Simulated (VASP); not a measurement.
A run of VASP 6.6.1 is set up as follows.

The input INCAR:

```
SYSTEM = Si5S
PREC = Accurate
ENCUT = 600
EDIFF = 1E-6
ISMEAR = 0
SIGMA = 0.1
LREAL = .False.
LASPH = .True.
NELM = 60
ALGO = Normal
ISIF = 3
LWAVE = .False.
LCHARG = .False.
GGA = PE
IBRION = 2
NSW = 100
EDIFFG = -0.01
```

KPOINTS

```
regular mesh
0
Gamma
  18 18 4
  0 0 0
```

POSCAR

```
Si5S
1.0
    2.5793641903      0.0000000000      0.0000000000
   -1.2896820951      2.2337949144      0.0000000000
    0.0000000000      0.0000000000     16.3402341561
Si S
5 1
Direct
    0.6666666667      0.3333333333      0.8171372244
    0.3333333333      0.6666666667      0.6600255027
    0.6666666667      0.3333333333      0.5000000000
    0.3333333333      0.6666666667      0.3399744973
    0.6666666667      0.3333333333      0.1828627756
    0.3333333333      0.6666666667      0.0000000000
```

Potentials or basis: VASP PAW PBE potentials, release 64 (Si, S).

The run is started by

```console
$ cat potpaw_PBE.64/Si/POTCAR potpaw_PBE.64/S/POTCAR > POTCAR
$ mpirun -np 1 vasp_std > vasp.out
```

Q: What does it give for the relaxed volume?

A: 15.04 Å³/atom.

Q: Predict the relaxed cell.

A: a = 2.688 Å, b = 2.688 Å, c = 14.421 Å, α = 90.00°, β = 90.00°, γ = 120.00°.

Forces on the atoms (eV/Å):
```
Si   0.000  0.000 -0.008
Si   0.000  0.000  0.004
Si   0.000  0.000  0.000
Si   0.000  0.000 -0.004
Si   0.000  0.000  0.008
S    0.000  0.000  0.000
```

Caveat: the highest band isn't always empty, so the run may have too few bands.

The PBE cell relaxation behind this (6 atoms in its input) took 30 min (wall time) on one MPI rank of Intel Xeon Platinum 8488C (Sapphire Rapids). The host was shared with other jobs, which can slow a run.

A second look at the settings:

The output of the VASP run above holds a warning:

```
Your highest band is occupied at some k-points! Unless you are
performing a calculation for an insulator or semiconductor, without
unoccupied bands, you have included TOO FEW BANDS!! Please increase
the parameter NBANDS in file INCAR to ensure that the highest band
is unoccupied at all k-points. It is always recommended to include
a few unoccupied bands to accelerate the convergence of
molecular-dynamics runs (even for insulators or semiconductors),
since the presence of unoccupied bands improves wavefunction
prediction and helps to suppress 'band-crossings'.
```

With 17 bands the highest one wasn't always empty. A run without an empty band can't tell whether further states should be occupied, and if they should, its results are off.

So the calculation was run again with this line in the INCAR, and nothing else changed:

```
NBANDS = 24
```

The warning no longer appears.

|  | first run | second run |
| --- | --- | --- |
| energy per atom, σ → 0 (eV) | -4.5929 | -4.5980 |
| relaxed volume per atom (Å³) | 15.04 | 15.08 |
| relaxed length of the first cell vector (Å) | 2.688 | 2.678 |
| relaxed length of the third cell vector (Å) | 14.421 | 14.568 |

With the change the energy per atom falls by 0.0051 eV. As far as this setting goes, the second run's values are the better ones. But the second run ends far from its input cell, whose plane waves it kept, so it should be relaxed again from there. The other settings and the input cell are as before, and weren't tested.

Both runs used VASP 6.6.1, the later one in a build with local bug fixes that don't change this comparison. The second took 31 min on one core of an Intel Xeon Platinum 8375C, on a shared host.
